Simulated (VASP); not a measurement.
# GW on CsSnBr3, part 3 of 4

Aim: the quasiparticle gap of CsSnBr3, and what it costs to get it. The cell has space group Pm-3m, a computed entry that need not be the common form of this compound. The start is a computed cell from the Materials Project.

VASP 6.6.1, plane waves and PAW; the level of theory is named at each step.

So far, gap on the k-mesh (eV): step 2 (empty bands, functional PBE) 0.498.

## Step 3: evGW0 (continued)

Level of this step: evGW0 on PBE; plane waves and PAW (Cs_sv_GW, Sn_d_GW, Br_GW) (VASP).

OUTCAR, selected parts (step 3):

```text
The static configuration has the point symmetry O_h .

 Found     10 irreducible k-points:

   k-points           NKPTS =     10   k-points in BZ     NKDIM =     64   number of bands    NBANDS=    752

   NELECT =      44.0000    total number of electrons

 E-fermi :   2.4027

 QP shifts <psi_nk| G(iteration)W_0 |psi_nk>: iteration 1
 for sc-GW calculations column KS-energies equals QP-energies in previous step
 and V_xc(KS)=  KS-energies - (<T + V_ion + V_H > + <T+V_H+V_ion>^1  + <V_x>^1)
 k-point   1 :       0.0000    0.0000    0.0000
  band No.  KS-energies  QP-energies   sigma(KS)   V_xc(KS)     V^pw_x(r,r')   Z            occupation Imag(sigma)
    ...
     19      -0.8356      -2.0244     -13.8989     -12.2190     -16.2130       0.7077       2.0000       0.1545
     20      -0.7056      -1.8240     -14.0870     -12.5104     -16.3058       0.7094       2.0000       0.1507
     21      -0.7056      -1.8240     -14.0870     -12.5104     -16.3058       0.7094       2.0000       0.1507
     22      -0.7056      -1.8240     -14.0870     -12.5104     -16.3058       0.7094       2.0000       0.1507
     23       4.4032       4.5452      -5.9851      -6.1622      -2.6306       0.8020       0.0000      -0.1374
     24       5.4480       5.7251      -6.0051      -6.3511      -2.7000       0.8008       0.0000      -0.1373
     25       5.4480       5.7251      -6.0051      -6.3511      -2.7000       0.8008       0.0000      -0.1373
     26       6.0986       6.4479      -6.8674      -7.3114      -3.3146       0.7868       0.0000      -0.1479
    ...

 k-point   2 :       0.2500    0.0000    0.0000
  band No.  KS-energies  QP-energies   sigma(KS)   V_xc(KS)     V^pw_x(r,r')   Z            occupation Imag(sigma)
    ...
     19      -0.9043      -2.0952     -13.7312     -12.0482     -16.0440       0.7076       2.0000       0.1551
     20      -0.7715      -1.9064     -13.9877     -12.3866     -16.2324       0.7088       2.0000       0.1523
     21      -0.7715      -1.9064     -13.9877     -12.3866     -16.2324       0.7088       2.0000       0.1523
     22      -0.6018      -1.6003     -13.8376     -12.4420     -15.6975       0.7155       2.0000       0.1497
     23       4.9730       5.1595      -6.8305      -7.0670      -3.3816       0.7891       0.0000      -0.1395
     24       5.3725       5.6368     -10.2838     -10.6422      -6.1989       0.7375       0.0000      -0.1876
     25       5.8349       6.1297      -6.1884      -6.5589      -2.8127       0.7957       0.0000      -0.1395
     26       5.9016       6.2390      -6.3357      -6.7600      -2.9810       0.7953       0.0000      -0.1367
    ...

 k-point   3 :       0.5000    0.0000    0.0000
  band No.  KS-energies  QP-energies   sigma(KS)   V_xc(KS)     V^pw_x(r,r')   Z            occupation Imag(sigma)
    ...
     19      -0.9696      -2.1605     -13.5813     -11.8948     -15.8954       0.7061       2.0000       0.1559
     20      -0.8220      -1.9710     -13.8904     -12.2681     -16.1576       0.7083       2.0000       0.1539
     21      -0.8220      -1.9710     -13.8904     -12.2681     -16.1576       0.7083       2.0000       0.1539
     22       0.1688      -0.6153     -13.9355     -12.8616     -15.0520       0.7302       2.0000       0.1333
     23       3.6345       3.8381     -10.2621     -10.5339      -6.6346       0.7490       0.0000      -0.1338
     24       5.8404       6.1420      -6.7328      -7.1143      -3.2799       0.7905       0.0000      -0.1366
     25       6.4652       6.5805      -6.2710      -6.4175      -2.7330       0.7876       0.0000      -0.1529
     26       6.4919       6.9321      -6.7860      -7.3433      -3.3639       0.7898       0.0000      -0.1362
    ...

 QP shifts <psi_nk| G(iteration)W_0 |psi_nk>: iteration 2
 k-point   1 :       0.0000    0.0000    0.0000
  band No. old QP-enery  QP-energies   sigma(KS)   T+V_ion+V_H  V^pw_x(r,r')   Z            occupation Imag(sigma)
    ...
     19      -2.0244      -2.3197     -13.8256      11.3834     -16.2130       0.7067       2.0000       0.1575
     20      -1.8240      -2.1024     -14.0212      11.8048     -16.3058       0.7095       2.0000       0.1531
     21      -1.8240      -2.1024     -14.0212      11.8048     -16.3058       0.7095       2.0000       0.1531
     22      -1.8240      -2.1024     -14.0212      11.8048     -16.3058       0.7095       2.0000       0.1531
     23       4.5452       4.5693      -5.9902      10.5654      -2.6306       0.8031       0.0000      -0.1373
     24       5.7251       5.7632      -6.0265      11.7991      -2.7000       0.8012       0.0000      -0.1371
     25       5.7251       5.7632      -6.0265      11.7991      -2.7000       0.8012       0.0000      -0.1371
     26       6.4479       6.4923      -6.9057      13.4100      -3.3146       0.7864       0.0000      -0.1488
    ...

 QP shifts <psi_nk| G(iteration)W_0 |psi_nk>: iteration 3
 k-point   1 :       0.0000    0.0000    0.0000
  band No. old QP-enery  QP-energies   sigma(KS)   T+V_ion+V_H  V^pw_x(r,r')   Z            occupation Imag(sigma)
    ...
     19      -2.3197      -2.3949     -13.8096      11.3834     -16.2130       0.7065       2.0000       0.1581
     20      -2.1024      -2.1731     -14.0068      11.8048     -16.3058       0.7098       2.0000       0.1537
     21      -2.1024      -2.1731     -14.0068      11.8048     -16.3058       0.7098       2.0000       0.1537
     22      -2.1024      -2.1731     -14.0068      11.8048     -16.3058       0.7098       2.0000       0.1537
     23       4.5693       4.5711      -5.9938      10.5654      -2.6306       0.8032       0.0000      -0.1378
     24       5.7632       5.7665      -6.0317      11.7991      -2.7000       0.8013       0.0000      -0.1369
     25       5.7632       5.7665      -6.0317      11.7991      -2.7000       0.8013       0.0000      -0.1369
     26       6.4923       6.4945      -6.9149      13.4100      -3.3146       0.7855       0.0000      -0.1497
    ...

 QP shifts <psi_nk| G(iteration)W_0 |psi_nk>: iteration 4
 k-point   1 :       0.0000    0.0000    0.0000
  band No. old QP-enery  QP-energies   sigma(KS)   T+V_ion+V_H  V^pw_x(r,r')   Z            occupation Imag(sigma)
    ...
     19      -2.3949      -2.4144     -13.8059      11.3834     -16.2130       0.7065       2.0000       0.1583
     20      -2.1731      -2.1913     -14.0036      11.8048     -16.3058       0.7099       2.0000       0.1538
     21      -2.1731      -2.1913     -14.0036      11.8048     -16.3058       0.7099       2.0000       0.1538
     22      -2.1731      -2.1913     -14.0036      11.8048     -16.3058       0.7099       2.0000       0.1538
     23       4.5711       4.5707      -5.9948      10.5654      -2.6306       0.8033       0.0000      -0.1379
     24       5.7665       5.7663      -6.0328      11.7991      -2.7000       0.8012       0.0000      -0.1369
     25       5.7665       5.7663      -6.0328      11.7991      -2.7000       0.8012       0.0000      -0.1369
     26       6.4945       6.4936      -6.9166      13.4100      -3.3146       0.7856       0.0000      -0.1499
    ...

[... 7 parts as in an earlier step ...]

[... 26 further parts left out ...]
```

Numbers from this step:

```
quasiparticle gap on the mesh                 : 1.360 eV
smallest direct quasiparticle gap on the mesh : 1.360 eV
gap of the starting orbitals on the mesh      : 0.4975 eV
```

QP gap by iteration, by row:

| iteration | gap (eV) | direct gap (eV) |
| --- | --- | --- |
| 1 | 1.218 | 1.218 |
| 2 | 1.335 | 1.335 |
| 3 | 1.356 | 1.356 |
| 4 | 1.36 | 1.36 |

GW takes the gap from 0.498 to 1.360 eV. The last pass still moved it by +4 meV. Spin-orbit coupling is left out. The value holds for 752 bands, ENCUTGW = 140 eV and this mesh, and isn't shown to be converged in them. VASP warns that the automatic setting of its frequency mesh failed and advises more k points, so the value is in doubt.

## Step 4: Orbitals for another starting point

This step: PBE; plane waves and PAW (Cs_sv_GW, Sn_d_GW, Br_GW) (VASP 6.6.1).

A hybrid converges faster from good orbitals, so a cheap PBE run writes WAVECAR first.

Input file INCAR:

```
SYSTEM = CsSnBr3
PREC = Accurate
ENCUT = 300
EDIFF = 1E-05
NELM = 100
ISMEAR = 0
SIGMA = 0.01
LREAL = .FALSE.
ALGO = Normal
GGA = PE
NBANDS = 28
LORBIT = 11
LWAVE = .TRUE.
LCHARG = .FALSE.
KPAR = 8
```

Input file POSCAR:

```
CsSnBr3
1.0
    5.8390056100      0.0000000000      0.0000000000
    0.0000000000      5.8390056100      0.0000000000
    0.0000000000      0.0000000000      5.8390056100
Cs Sn Br
1 1 3
Direct
    0.0000000000      0.0000000000      0.0000000000
    0.5000000000      0.5000000000      0.5000000000
    0.5000000000      0.0000000000      0.5000000000
    0.5000000000      0.5000000000      0.0000000000
    0.0000000000      0.5000000000      0.5000000000
```

Input file KPOINTS:

```
Automatic mesh
0
Gamma
4 4 4
0 0 0
```

PAW data sets: Cs_sv_GW, Sn_d_GW and Br_GW (PBE family, release 64).

Command:

```sh
$ mpirun -np 8 vasp_std
```

What it wrote:

```text
[banner, memory and clock lines left out]
running    8 mpi-ranks, on    1 nodes
 distrk:  each k-point on    1 cores,    8 groups
 distr:  one band on    1 cores,    1 groups

 POSCAR found type information on POSCAR CsSnBr
 POSCAR found :  3 types and       5 ions
 [... a notice as in an earlier step ...]

 LDA part: xc-table for (Slater+PW92), standard interpolation
 POSCAR, INCAR and KPOINTS ok, starting setup
 FFT: planning ... GRIDC
 FFT: planning ... GRID_SOFT
 FFT: planning ... GRID
 WAVECAR not read
 entering main loop
       N       E                     dE             d eps       ncg     rms          rms(c)
DAV:   1     0.336494099083E+03    0.33649E+03   -0.13026E+04   816   0.277E+03
DAV:   2     0.240739392498E+02   -0.31242E+03   -0.30370E+03   960   0.681E+02
DAV:   3    -0.166444782231E+02   -0.40718E+02   -0.40453E+02   896   0.125E+02
[... 6 lines left out ...]
DAV:  10    -0.174359203589E+02   -0.19525E-03   -0.96058E-04   856   0.379E-01    0.312E-02
DAV:  11    -0.174359519191E+02   -0.31560E-04   -0.15056E-04   864   0.254E-01    0.222E-02
DAV:  12    -0.174359516880E+02    0.23107E-06   -0.19810E-05   616   0.241E-02
   1 F= -.17435952E+02 E0= -.17435952E+02  d E =-.452650E-17
 writing wavefunctions
```

The job ended after 4.8 s (8 MPI ranks of Intel Xeon 6975P-C (Granite Rapids), shared host; peak memory 1.9 GiB; 34 s of CPU time).

OUTCAR, selected parts (step 4):

```text
The static configuration has the point symmetry O_h .

 Found     10 irreducible k-points:

   k-points           NKPTS =     10   k-points in BZ     NKDIM =     10   number of bands    NBANDS=     28
[... 7 lines left out ...]
    ...
     18      -0.8359      2.00000
     19      -0.8359      2.00000
     20      -0.7059      2.00000
     21      -0.7059      2.00000
     22      -0.7059      2.00000
     23       4.4030      0.00000
     24       5.4479      0.00000
     25       5.4479      0.00000
     26       6.0987      0.00000
     27       6.0987      0.00000
    ...

 k-point     2 :       0.2500    0.0000    0.0000
  band No.  band energies     occupation
    ...
     18      -0.9156      2.00000
     19      -0.9046      2.00000
     20      -0.7718      2.00000
     21      -0.7718      2.00000
     22      -0.6020      2.00000
     23       4.9728      0.00000
     24       5.3728      0.00000
     25       5.8348      0.00000
     26       5.9015      0.00000
     27       6.3223      0.00000
    ...

  Total        0.6923065      0.6923065      0.6923065     -0.0000000      0.0000000      0.0000000
  in kB        5.5717590      5.5717590      5.5717590     -0.0000000      0.0000000      0.0000000
  external PRESSURE =       5.5717590 kB  Pullay stress =       0.0000000 kB

  FREE ENERGIE OF THE ION-ELECTRON SYSTEM (eV)
  ---------------------------------------------------
  free  energy   TOTEN  =       -17.4359516880 eV

  energy  without entropy=      -17.4359516880  energy(sigma->0) =      -17.43595169

 total charge
# of ion       s       p       d       f       tot
--------------------------------------------------
    1        1.963   5.297   0.018   0.003   7.281
    2        1.484   0.529  10.056   0.016  12.084
    3        1.604   3.206   0.010   0.000   4.819
    4        1.604   3.206   0.010   0.000   4.819
    5        1.604   3.206   0.010   0.000   4.819
--------------------------------------------------
tot          8.258  15.443  10.103   0.019  33.823

[... 8 parts as in an earlier step ...]

[... 5 further parts left out ...]
```

This step gave:

- free energy (TOTEN): -17.44 eV
- Fermi energy: 2.209 eV
- pressure: 0.5572 GPa
- gap on the k-mesh: 0.4979 eV
- least direct gap on the k-mesh: 0.4979 eV

The run ends at a pressure of 0.56 GPa.

## Step 5: Another starting point

This step: HSE06; plane waves and PAW (Cs_sv_GW, Sn_d_GW, Br_GW) (VASP 6.6.1).

To see how much the result owes to its start, the ground state is made again with HSE06. A small SIGMA keeps every occupation at zero or full.

Changes to INCAR since step 4:

```diff
@@ -3,3 +3,3 @@
 ENCUT = 300
-EDIFF = 1E-05
+EDIFF = 1E-08
 NELM = 100
@@ -9,4 +9,9 @@
 ALGO = Normal
+LHFCALC = .TRUE.
+AEXX = 0.25
 GGA = PE
+HFSCREEN = 0.2
+LASPH = .TRUE.
 NBANDS = 28
+PRECFOCK = Fast
 LORBIT = 11
```

POSCAR is that of step 4.

KPOINTS is that of step 4.

The run starts from files that an earlier step left in the folder.

Command:

```sh
$ mpirun -np 8 vasp_std
```

What it wrote:

```text
[banner, memory and clock lines left out]
running    8 mpi-ranks, on    1 nodes
 distrk:  each k-point on    1 cores,    8 groups
 distr:  one band on    1 cores,    1 groups

 POSCAR found type information on POSCAR CsSnBr
 POSCAR found :  3 types and       5 ions
 [... a notice as in an earlier step ...]

 LDA part: xc-table for (Slater+PW92), standard interpolation
 found WAVECAR, reading the header
 POSCAR, INCAR and KPOINTS ok, starting setup
 FFT: planning ... GRIDC
 FFT: planning ... GRID_SOFT
 FFT: planning ... GRID
 reading WAVECAR
 the WAVECAR file was read successfully
 initial charge from wavefunction
 entering main loop
       N       E                     dE             d eps       ncg     rms          rms(c)
DAV:   1    -0.205225782834E+02   -0.20523E+02   -0.83598E-01   720   0.955E+00    0.143E+01
DAV:   2    -0.205297130155E+02   -0.71347E-02   -0.37338E-02   784   0.136E+00    0.103E+01
DAV:   3    -0.205267105320E+02    0.30025E-02   -0.35103E-03   812   0.888E-01    0.633E+00
[... 14 lines left out ...]
DAV:  18    -0.205258663614E+02   -0.34278E-07   -0.39745E-09   364   0.105E-03    0.255E-03
DAV:  19    -0.205258663830E+02   -0.21549E-07   -0.32741E-09   364   0.130E-03    0.149E-03
DAV:  20    -0.205258663928E+02   -0.97962E-08   -0.26916E-09   356   0.864E-04
   1 F= -.20525866E+02 E0= -.20525866E+02  d E =-.166799E-46
 writing wavefunctions
```

Wall time 6 min (8 MPI ranks); peak memory 2.7 GiB.

From OUTCAR (step 5):

```text
   k-points           NKPTS =     10   k-points in BZ     NKDIM =     64   number of bands    NBANDS=     28

   NELECT =      44.0000    total number of electrons

  exchange ACFDT corr.  =         0.00000000  see jH, gK, PRB 81, 115126

 E-fermi :   1.9900

 k-point     1 :       0.0000    0.0000    0.0000
  band No.  band energies     occupation
    ...
     18      -1.7363      2.00000
     19      -1.7363      2.00000
     20      -1.5710      2.00000
     21      -1.5710      2.00000
     22      -1.5710      2.00000
     23       4.7026      0.00000
     24       5.7587      0.00000
     25       5.7587      0.00000
     26       6.4367      0.00000
     27       6.4367      0.00000
    ...

 POSITION                                       TOTAL-FORCE (eV/Angst)
 -----------------------------------------------------------------------------------
      0.00000      0.00000      0.00000         0.000000      0.000000      0.000000
      2.91950      2.91950      2.91950         0.000000      0.000000      0.000000
      2.91950      0.00000      2.91950         0.000000      0.000000      0.000000
      2.91950      2.91950      0.00000         0.000000      0.000000      0.000000
      0.00000      2.91950      2.91950         0.000000      0.000000      0.000000
 -----------------------------------------------------------------------------------
    total drift:                                0.000054      0.000051      0.000063

  FREE ENERGIE OF THE ION-ELECTRON SYSTEM (eV)
  ---------------------------------------------------
  free  energy   TOTEN  =       -20.5258663928 eV

  energy  without entropy=      -20.5258663928  energy(sigma->0) =      -20.52586639

[... 7 parts as in an earlier step ...]

[... 9 further parts left out ...]
```

The PAW data sets were made with PBE, which is usual practice but a small mismatch for other functionals.

This step gave:

```
free energy (TOTEN)            : -20.53 eV
Fermi energy                   : 1.99 eV
gap on the k-mesh              : 0.9554 eV
least direct gap on the k-mesh : 0.9554 eV
```

## Step 6: Empty bands, functional HSE06

The next step needs empty bands that the ground-state run didn't converge, so the Hamiltonian is diagonalised exactly for NBANDS bands, in a single step. LOPTICS writes the k-derivatives of the orbitals (WAVEDER), which give the long-wavelength limit of the screening.

Input file INCAR:

```
SYSTEM = CsSnBr3
PREC = Accurate
ENCUT = 300
ISMEAR = 0
SIGMA = 0.01
LREAL = .FALSE.
LHFCALC = .TRUE.
AEXX = 0.25
GGA = PE
HFSCREEN = 0.2
LASPH = .TRUE.
NBANDS = 752
PRECFOCK = Fast
ALGO = Exact
NELM = 1
LWAVE = .TRUE.
LCHARG = .FALSE.
LOPTICS = .TRUE.
NEDOS = 1000
CSHIFT = 0.1
```

POSCAR is that of step 5.

KPOINTS is that of step 5.

The WAVECAR or CHGCAR of an earlier step is read.

Command:

```sh
$ mpirun -np 8 vasp_std
```

What it wrote:

```text
[banner, memory and clock lines left out]
running    8 mpi-ranks, on    1 nodes
[...]
[... a notice as in an earlier step ...]

 LDA part: xc-table for (Slater+PW92), standard interpolation
 found WAVECAR, reading the header
  number of bands has changed, file:    28 present:   752
  trying to continue reading WAVECAR, but it might fail
 POSCAR, INCAR and KPOINTS ok, starting setup
[...]
reading WAVECAR
 random initialization beyond band           28
 the WAVECAR file was read successfully
 initial charge from wavefunction
 entering main loop
       N       E                     dE             d eps       ncg     rms          rms(c)
DIA:   1    -0.205258664091E+02   -0.20526E+02    0.00000E+00     0   0.000E+00
   1 F= -.20525866E+02 E0= -.20525866E+02  d E =-.668296E-51
 writing wavefunctions
 optical routines
 imaginary and real dielectric function
 recalculating local potential from charge density
 direction            1
 direction            2
 direction            3
```

Elapsed: 20 min, on 8 MPI ranks; peak memory 4.6 GiB.

From OUTCAR (step 6):

```text
 POSITION                                       TOTAL-FORCE (eV/Angst)
 -----------------------------------------------------------------------------------
      0.00000      0.00000      0.00000         0.000000      0.000000      0.000000
      2.91950      2.91950      2.91950         0.000000      0.000000      0.000000
      2.91950      0.00000      2.91950         0.000000      0.000000      0.000000
      2.91950      2.91950      0.00000         0.000000      0.000000      0.000000
      0.00000      2.91950      2.91950         0.000000      0.000000      0.000000
 -----------------------------------------------------------------------------------
    total drift:                               -0.000002     -0.000002     -0.000002

  FREE ENERGIE OF THE ION-ELECTRON SYSTEM (eV)
  ---------------------------------------------------
  free  energy   TOTEN  =       -20.5258664091 eV

  energy  without entropy=      -20.5258664091  energy(sigma->0) =      -20.52586641

[... 2 parts as in an earlier step ...]

[... 1 further part left out ...]
[key lines of the parts left out:]
E-fermi :   1.9950
```

## Going back to the frequency grid

Before these numbers are used, one warning in the log of the run of evGW0 on PBE for CsSnBr3 with 752 bands and a gap of 1.360 eV needs an answer:

```text
|     Automatic setting of frequency mesh for GW failed. Frequency mesh       |
|     properly not suitable for determining QP energies. Consider             |
|     increasing number of kpoints.                                           |
```

The input set NOMEGA = 48 and nothing else about the grid, which reaches 182 eV with a spacing of 0.54 eV near 10 eV. Its first step, 0.34 eV, is too large beside a starting gap of 0.50 eV. The warning suggests more k points, but the grid itself can be refined on the same mesh. A coarse grid also brings a wide broadening, because the default CSHIFT goes as OMEGAMAX/NOMEGA, and that shifts the quasiparticle levels.

The cure is more frequencies, with the end of the grid's dense part (OMEGAMAX) set by hand. CSHIFT is fixed as well, or the broadening would change with every grid. After a fresh ground state and empty bands, the GW step runs with these changes:

```diff
-NOMEGA = 48
+NOMEGA = 384
+MAXMEM = 1400
+OMEGAMAX = 30
+CSHIFT = 0.2
```

MAXMEM only caps each rank's memory. The series that tests it:

| run | NOMEGA | OMEGAMAX (eV) | CSHIFT (eV) | spacing near 10 eV (eV) | grid warning | gap (eV) | wall time |
| --- | --- | --- | --- | --- | --- | --- | --- |
| first run | 48 | default | default | 0.54 | yes | 1.360 | 55 min |
| the same again | 48 | default | default | 0.54 | yes | 1.360 | 62 min |
| test | 192 | 30 | 0.4 | 0.17 | no | 1.335 | 82 min |
| test | 192 | 30 | 0.2 | 0.17 | no | 1.278 | 70 min |
| rerun | 384 | 30 | 0.2 | 0.15 | no | 1.276 | 84 min |
| test | 384 | 30 | 0.1 | 0.15 | no | 1.251 | 1.6 h |

Doubling the grid from 192 to 384 points moves the gap by 2 meV, and the warning is gone. By the logs the larger grid is hardly any finer near 10 eV, so it doesn't test the spacing there. Halving the broadening from 0.4 to 0.2 eV moves it by 58 meV, and halving it again by 25 meV. Apart from that spacing, that leaves about 0.06 eV of doubt from the frequency integration. Differences are taken before rounding. The first run was on 8 MPI ranks of Intel Xeon 6975P-C (Granite Rapids), shared host. The new runs used another build of VASP 6.6.1, on 16 MPI ranks of AMD EPYC (Zen 4) in a virtual machine, shared host.

The quasiparticle gap on this mesh is 1.28 eV, not 1.36 eV: the first grid put it 0.08 eV (7 %) too high. The GW correction to the starting gap is +0.78 eV in place of +0.86 eV. Any other number above that rests on the quasiparticle levels is still that of the coarse grid. The reruns keep the bands, response cutoff and k mesh of the first, so they say nothing about convergence in those.

[end of part 3 of 4]

[Lines on the potential files, build, host, timing and source positions are cut from VASP's logs without a mark.]

[Logs are printed without paths, hosts, clocks, repeated set-up lines and the standing remarks that a program may print on its own settings, such as how far it seeks lower states.]

[Hosts, paths, dates, database ids (printed as entryN), source tags and the programs' standing remarks are cut or masked in the printed files.]

[Pressures printed for these runs are not shown converged in the cutoff: they can be off by several GPa and have the wrong sign.]

[In band tables of VASP the shares of atoms and orbitals are scaled to a sum of 1 inside the atoms' spheres.]
